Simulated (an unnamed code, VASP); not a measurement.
# TiSe2: VASP beside the unnamed code, part 2 of 2

Aim: how closely do two programs agree when they are given the same cell, functional and k mesh? The cell is taken from a series of runs on this material, whose earlier steps may have relaxed, scaled, displaced or heated it; both programs get it as it stands.

VASP 6.6.1 and the unnamed code.

So far: The structure; VASP: zone-centre phonons, PBEsol.

## 3. The unnamed code: zone-centre phonons, PBEsol

Level of this step: the unnamed code beside VASP: Kohn-Sham DFT, plane waves, PBEsol (unnamed code).

The unnamed code runs on its PAW soft_1 files.

The same cell, functional, mesh and smearing now go to the unnamed code, which takes its cutoff from its data sets.

The input, input.yaml:

```yaml
crystal:
  lattice:
    - [3.5700007173, 0.0, 0.0]
    - [-1.7850003587, 3.0016614687, 0.0]
    - [0.0, 0.0, 29.9272]
  atoms:
    - { symbol: Ti, position: [0.0, 0.0, 0.3341441899] }
    - { symbol: Se, position: [0.335558565, 0.67111713, 0.3852115213] }
    - { symbol: Se, position: [0.664441435, 0.32888287, 0.2830768585] }
  periodic: [true, true, false]
kpoints:
  mp_grid: { grid: [15, 15, 1] }
hamiltonian:
  xc: pbesol
  pseudopotentials: { kind: paw, paw: { folder: soft_1 }, xc_functional: pbe }
scf:
  occupations: { method: methfessel_paxton, width: 0.2 }
output:
  eigenvalues: true
phonons:
  method: dfpt
```

Command:

```
> dft run input.yaml --threads 4 --pin off --max-ram 16384MiB --backend cpu --events-out ev --progress --plain --runs-dir out
```

Numbers of over 12 decimals in the logs are rounded to 6 here.

What it wrote:

```text
Warning: crystal.symmetry: narrowed to the stabiliser of the run's FFT grids — unitary ops 4 → 2. A phonons.method: dfpt run fills in the rows of the dynamical matrix that it does not solve by its symmetry operations, which is exact only for operations that map its FFT grids onto themselves: filled in by any other, the frequencies could depend on the order in which like atoms are typed, or, by more than the grids' own error, on where the crystal sits among the grids' points. Excluded: 2 operations. The run can therefore solve more perturbations, solve them on more k-points, or both, and cost more. [rest of the remark cut]
Engine: dft, aarch64-unknown-linux-gnu
Pseudopotentials: kind: paw
Pseudopotential: Ti, paw, valence charge 12, recommended cutoff 420 eV (normal), soft_1/Ti.paw
Pseudopotential: Se, paw, valence charge 16, recommended cutoff 420 eV (normal), soft_1/Se.paw
Functional definition: PBEsol
  exchange = pbesol_x
  correlation = pbesol_c
Crystal: 3 atoms, lattice volume = 320.698 Å³
Basis set: ecut = 420 eV, 6219 PW (Γ), exchange–correlation on 48×48×432 points (8 copies of the dense FFT grid, shifted against one another)
Bands: 27, of which v1, the nominal top of the filled ones, is band 22 counted from 1 (21 counted from 0)
Symmetry: 4 space group operations
k-points: 64 of 225 (irreducible under 2 space group operations, time reversal used)
Non-local potential: Ti, projectors of the file, l = 0: 3, l = 1: 2, l = 2: 3, l = 3: 1
Non-local potential: Se, projectors of the file, l = 0: 2, l = 1: 2, l = 2: 3, l = 3: 1
PAW form: soft (Blöchl's): semilocal exchange-correlation on the pseudo side does not see the compensation charge
PAW frozen core: Ti, regenerated for the run's functional, and the local potential with it (the file was generated under x = pbe(κ = 0.804, μ = 0.219515), c = pbe(β = 0.066725))
PAW frozen core: Se, regenerated for the run's functional, and the local potential with it (the file was generated under x = pbe(κ = 0.804, μ = 0.219515), c = pbe(β = 0.066725))
PAW one-centre angular grid: Ti, 590 points (default); XC on 64 Gauss nodes
PAW one-centre angular grid: Se, 590 points (default); XC on 64 Gauss nodes
Initial density: superposition of atomic densities (neutral atoms: chi_scale 0, normalization atom)
Initial wavefunctions: pseudopotential atomic-orbital guess
Functional: x = pbesol(κ = 0.804, μ = 0.123457), c = pbesol(β = 0.046)
SCF iter   1: F=—  HF=-13326.235707 eV  |F-HF|=—  |Δ(HF+E_count)|=         —  Δρ=2.35e-2  dr2=2.16e0  ethr=3.10e-3  ⟨swp⟩=11.4  Hψ=10148  notcnv=0
preconditioner: auto → LDOS  [metal: Δε(μ)=0.071 eV  Ē_g=7.664 eV  σ=0.200 eV  W_gap=0.30  n_scr=18 (ndim 8)  ℏωp=8.3 eV  f_vac=0.766  D(μ)=0.39/eV (n_scr^D=4)  β→1.0]
SCF iter   2: F=—  HF=-13326.970351 eV  |F-HF|=—  |Δ(HF+E_count)|=   7.35e-1  S|Δr|=    0.00e0  Δρ=4.19e-2  dr2=7.37e0  ethr=3.10e-3  ⟨swp⟩=4.2  Hψ=4897  notcnv=0  defer=6  recentre
SCF iter   3: F=—  HF=-13325.723193 eV  |F-HF|=—  |Δ(HF+E_count)|=    1.25e0  S|Δr|=    0.00e0  Δρ=9.91e-3  dr2=4.40e-1  ethr=3.10e-3  ⟨swp⟩=3.9  Hψ=4392  notcnv=0  defer=6
SCF iter   4: F=—  HF=-13325.661423 eV  |F-HF|=—  |Δ(HF+E_count)|=   6.18e-2  S|Δr|=    0.00e0  Δρ=2.08e-3  dr2=1.84e-2  ethr=1.00e-3  ⟨swp⟩=2.7  Hψ=2999  notcnv=0  defer=6
SCF iter   5: F=—  HF=-13325.654647 eV  |F-HF|=—  |Δ(HF+E_count)|=   6.78e-3  S|Δr|=    0.00e0  Δρ=2.50e-4  dr2=7.56e-5  ethr=4.18e-5  ⟨swp⟩=3.1  Hψ=2885  notcnv=0  defer=6
SCF iter   6: F=—  HF=-13325.654672 eV  |F-HF|=—  |Δ(HF+E_count)|=   2.54e-5  S|Δr|=    0.00e0  Δρ=3.08e-5  dr2=4.58e-6  ethr=1.72e-7  ⟨swp⟩=4.2  Hψ=4324  notcnv=0  defer=6
SCF iter   7: F=—  HF=-13325.654670 eV  |F-HF|=—  |Δ(HF+E_count)|=   1.92e-6  S|Δr|=    0.00e0  Δρ=8.25e-6  dr2=1.37e-7  ethr=1.04e-8  ⟨swp⟩=3.0  Hψ=3465  notcnv=0  defer=6
SCF iter   8: F=—  HF=-13325.654728 eV  |F-HF|=—  |Δ(HF+E_count)|=   5.74e-5  S|Δr|=    0.00e0  Δρ=1.80e-6  dr2=7.30e-9  ethr=3.11e-10  ⟨swp⟩=3.3  Hψ=3828  notcnv=0  defer=6
SCF iter   9: F=—  HF=-13325.654728 eV  |F-HF|=—  |Δ(HF+E_count)|=   4.58e-8  S|Δr|=    0.00e0  Δρ=4.37e-7  dr2=5.95e-10  ethr=1.66e-11  ⟨swp⟩=3.3  Hψ=3751  notcnv=0  defer=6
SCF iter  10: F=-13325.654728 eV  HF=-13325.654728 eV  |F-HF|=8.60e-10  |Δ(HF+E_count)|=   6.47e-9  S|Δr|=    0.00e0  Δρ=6.32e-8  dr2=8.39e-12  ethr=1.00e-12  ⟨swp⟩=12.6  Hψ=14150  notcnv=0
SCF 1 converged in 10 iterations: F = -13325.654728 eV  dr2 = 8.39e-12
  greatest PAW one-centre occupation: 1.000 electrons in one spin orbital (limit 2), on the Se atom at site 2 (counted from 0), in its partial waves of l = 2
DFPT response loops at Γ: preconditioner auto → none (partly filled bands, converged f_vac=0.774); β = 0.50; Broyden in place of MSR1
SCF converged after 10 iterations
Stability not checked: this state was not tested for a lower state beside it, because cold or Methfessel-Paxton smearing, or corrected tetrahedra, fill the levels in a way that the test cannot read (fill_not_monotonic; see scf.lower_state_search)
Free energy (F): -13325.654728 eV
Harris-Foulkes:  -13325.654728 eV  (|F-HF|=8.60e-10)
Internal energy: -13325.656279 eV  (E = F + TS)
E sigma→0 (E₀):  -13325.655115 eV
Entropy (-TS):   0.001551 eV (0.517 meV/atom)
Fermi energy:    -5.365147 eV
Step filling:    the computed levels leave a gap of 0.0178 eV = 0.1 smearing widths at the electron count; against every level under it full and every level over it empty, smearing changes F+E_penalty+E_count by -0.070 meV and its σ→0 estimate by -0.458 meV
--- Per-component energies (eV) ---
  E_band       = -1579.944056
  E_kinetic    = 500.909152
  E_local      = -102341.411821  (includes V_loc(G=0)·N_el)
  E_nonlocal   = -644.762885
  E_hartree    = 50890.653823
  E_xc         = -284.539005
  E_vxc        = -325.772478  (∫ρ·V_xc dr)
  E_paw        = -5188.801389  (= ΣΔE_a)
  E_vpaw       = -550.213316  (= ΣTr[D̂ρ^β])
  E_aug_tail   = -0.000806  (compensation charges beyond the density's cutoff)
  E_ewald      = 43740.140364
  E_core_change = 2.156288  (= ΣΔE_core)
  E_smearing   = 0.001551  (= −TS)
  E_closure    = 0.000000  (closes the sum)
  Σ components = -13325.654728   (vs F -13325.654728, Δ=0.00e0)
--- Band table (eV; the first three rows and the last of 64) ---
  k-point 0: bands = [... 18 lower, -7.5197, -6.7603, -4.9773, -4.9533, -4.8560, -4.7524, -4.5271, -1.7684, ... 1 higher]
  k-point 1: bands = [... 18 lower, -7.6823, -6.5592, -5.4505, -5.4255, -4.7099, -4.5341, -4.2918, -1.9812, ... 1 higher]
  k-point 2: bands = [... 18 lower, -7.6506, -6.4021, -6.2732, -5.8609, -4.7809, -4.1912, -4.0696, -2.4660, ... 1 higher]
  k-point 63: bands = [... 18 lower, -8.2580, -8.0285, -7.7339, -6.9865, -4.4702, -3.9952, -3.8331, -2.7602, ... 1 higher]
--- Phonons (Γ-DFPT): 9 representative perturbations + reference, on 64 of 225 k-points (Σ response iterations 48) ---
  ASR residual: 6.501e-5 → 0.000e0 eV/Å²; symmetrization residual: 1.338e-5 eV/Å²
  The last average, over the group as it would stand without the narrowing to the FFT grids, took up to 3.599e-6 eV/Å² of the zone centre's force constants
  ASR residual per site (eV/Å²): 6.50e-5 2.27e-5 2.54e-5
  Γ frequencies (cm⁻¹): 0.00 0.00 0.00 125.98 134.06 136.19 137.69 190.86 297.82
  non-analytic LO–TO correction: not included (Born effective charges unavailable; polar crystals: no LO–TO splitting at Γ)
```

Run time: 5.4 min. Hardware: 4 threads of Arm Neoverse N1, shared host; peak memory 2.1 GiB.

## 4. Differences

Known differences besides the potentials themselves: the unnamed code cuts the interaction across the vacuum, VASP repeats the sheet with a dipole correction (LDIPOL); the data sets hold 44 valence electrons in the unnamed code (on its PAW soft_1 files) and 24 in VASP; the cutoff is 420 eV in the unnamed code and 500 eV in VASP; the unnamed code makes its cores anew for this functional, VASP keeps those of its PBE data sets. Total energies have different zeros and are not compared.

Both answers:

| quantity | unnamed code | VASP | difference |
| --- | --- | --- | --- |
| frequency 1 of the sorted lists (cm⁻¹) | 0.0 | -139.8 | +139.8 |

That frequency is where the two lists differ most. Here are all the zone-centre modes by rising frequency (cm⁻¹; imaginary ones negative). Three are rigid translations and should lie at zero:

| program | modes |
| --- | --- |
| unnamed code | 0.0, 0.0, 0.0, 126.0, 134.1, 136.2, 137.7, 190.9, 297.8 |
| VASP | -139.8, -1.0, -0.2, 129.9, 137.1, 138.1, 144.5, 191.4, 429.6 |

Not compared: the zone-centre modes one by one (VASP has an acoustic mode far from zero). Where the cell holds vacuum, a pressure given here is an average over it and none of the material.

## 5. What came out

```json
{
 "difference in frequency 1 of the sorted lists (zone-centre phonons, PBEsol)": "140 cm⁻¹"
}
```

What this shows: The difference in frequency 1 of the sorted lists is 140 cm⁻¹ (zone-centre phonons, PBEsol). The data sets hold unlike numbers of valence electrons (44 in the unnamed code and 24 in VASP), so part of the differences may come from the potentials. What causes the difference of the zone-centre phonons, PBEsol pair stays open here. Such differences can come from data sets, numerical settings and the points named under the comparisons, not from the functional's error against experiment.

## Correction: the dipole correction in a response run

The run discussed here is shown in an earlier part, not in this one.

The input of VASP's phonon run of TiSe2 at PBEsol combines linear response (IBRION = 8) with the dipole correction (LDIPOL). VASP doesn't warn of that, but in this version the combination can spoil the modes that move atoms along the normal. The modes show it: a free slab can be moved in any direction at no cost, so three of them must be zero, yet only two lie within 10 cm⁻¹ of zero.

The rerun leaves the dipole correction out. Changes to INCAR:

```diff
-LDIPOL = .TRUE.
-IDIPOL = 3
-DIPOL = 0.5 0.5 0.334
-LVHAR = .TRUE.
-KPAR = 2
+KPAR = 8
```

KPAR shares the k points among the ranks. Before and after:

| run | LDIPOL |
| --- | --- |
| first run | on |
| rerun | off |
| finite displacements | on |

The modes in cm⁻¹, with imaginary ones negative and each column sorted, so that a row need not be the same vibration throughout:

| no. | first run | rerun | finite displacements | unnamed code, unchanged |
| --- | --- | --- | --- | --- |
| 1 | -139.8 | -0.5 | -0.3 | 0.0 |
| 2 | -1.0 | -0.1 | -0.2 | 0.0 |
| 3 | -0.2 | 0.0 | 0.0 | 0.0 |
| 4 | 129.9 | 128.5 | 128.5 | 126.0 |
| 5 | 137.1 | 137.1 | 136.3 | 134.1 |
| 6 | 138.1 | 138.1 | 136.7 | 136.2 |
| 7 | 144.5 | 143.6 | 138.2 | 137.7 |
| 8 | 191.4 | 191.3 | 191.2 | 190.9 |
| 9 | 429.6 | 298.6 | 298.6 | 297.8 |

Finite displacements (IBRION = 6) are an independent check, and do work with the dipole correction. Row by row, the rerun and that check differ most at no. 7 (143.6 against 138.2 cm⁻¹). Where the two methods differ, the frequency stays in doubt. The first run was on 2 MPI ranks of Intel Xeon Platinum 8559C (Emerald Rapids), shared host. The new runs used another build of VASP 6.6.1, on 8 MPI ranks of AMD EPYC (Zen 3) in a virtual machine, shared host.

Row by row, the first run and the rerun differ most at no. 1 (-139.8 against -0.5 cm⁻¹) and no. 9 (429.6 against 298.6 cm⁻¹). Row by row, the rerun and the unnamed code differ most at no. 7 (143.6 against 137.7 cm⁻¹). These values supersede the first ones. Other numbers and conclusions above still rest on the first settings, and may be off too.

[Lines on the potential files, build, host, timing and source positions are cut from VASP's logs without a mark.]

[Logs are printed without paths, hosts, clocks, repeated set-up lines and the standing remarks that a program may print on its own settings, such as how far it seeks lower states.]

[Hosts, paths, dates, database ids (printed as entryN), source tags and the programs' standing remarks are cut or masked in the printed files.]

[VASP runs that did not converge can be left out without a line of their own.]
